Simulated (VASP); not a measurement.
# WC: vibrations by perturbation theory with PBEsol

Crystal: WC.

```
W C
1.0
     0.00000    2.19268    2.19268
     2.19268    0.00000    2.19268
     2.19268    2.19268    0.00000
W C
1 1
Direct
  0.00000 0.00000 0.00000
  0.50000 0.50000 0.50000
```

- Program: VASP 6.6.1
- Task: vibrations by perturbation theory
- Functional: PBEsol
- Potentials or basis: VASP PAW PBE potentials, release 64 (W_sv, C)
- Cutoff: 600 eV
- k mesh: 10 × 10 × 10
- Occupations: fermi-dirac, width 0.05 eV
- Spin: no spin polarisation
- Dipole correction: no
- Further INCAR settings: ALGO = Normal; EDIFF = 1e-08; IBRION = 8; NSW = 1

| Property | Result |
| --- | --- |
| Highest phonon frequency at Γ, LO-TO splitting left out | 413 cm⁻¹ |

Phonon frequencies in cm⁻¹ (negative: imaginary):
| q point | frequencies |
| --- | --- |
| (0.000, 0.000, 0.000) | 0 0 0 413 413 413 |

It took 3 min on 1 thread of AMD EPYC 7R13 Processor (Zen 3), with other jobs on the host, peak memory 0.21 GiB.

Caveat: the cell wasn't relaxed at this level first, which shifts response properties.

Follow-up:

There is a warning in the output of the VASP run above:

```
Your highest band is occupied at some k-points! Unless you are
performing a calculation for an insulator or semiconductor, without
unoccupied bands, you have included TOO FEW BANDS!! Please increase
the parameter NBANDS in file INCAR to ensure that the highest band
is unoccupied at all k-points. It is always recommended to include
a few unoccupied bands to accelerate the convergence of
molecular-dynamics runs (even for insulators or semiconductors),
since the presence of unoccupied bands improves wavefunction
prediction and helps to suppress 'band-crossings'.
```

With 13 bands the highest one wasn't always empty. A run without an empty band can't tell whether further states should be occupied, and if they should, its results are off.

The run was repeated with this line in the INCAR, and nothing else changed:

```
NBANDS = 19
```

The warning no longer appears.

|  | first run | second run |
| --- | --- | --- |
| highest mode of the calculated cell (cm⁻¹) | 413 | 413 |

Here the values hardly move, which could only be known by checking.

Both runs used VASP 6.6.1, the later one in a build with local bug fixes. The second took 89 s on one core of an Intel Xeon 6975P-C, on a shared host.

Launch command:

```sh
cat potpaw_PBE.64/W_sv/POTCAR potpaw_PBE.64/C/POTCAR > POTCAR
mpirun -np 1 vasp_std > vasp.out
```
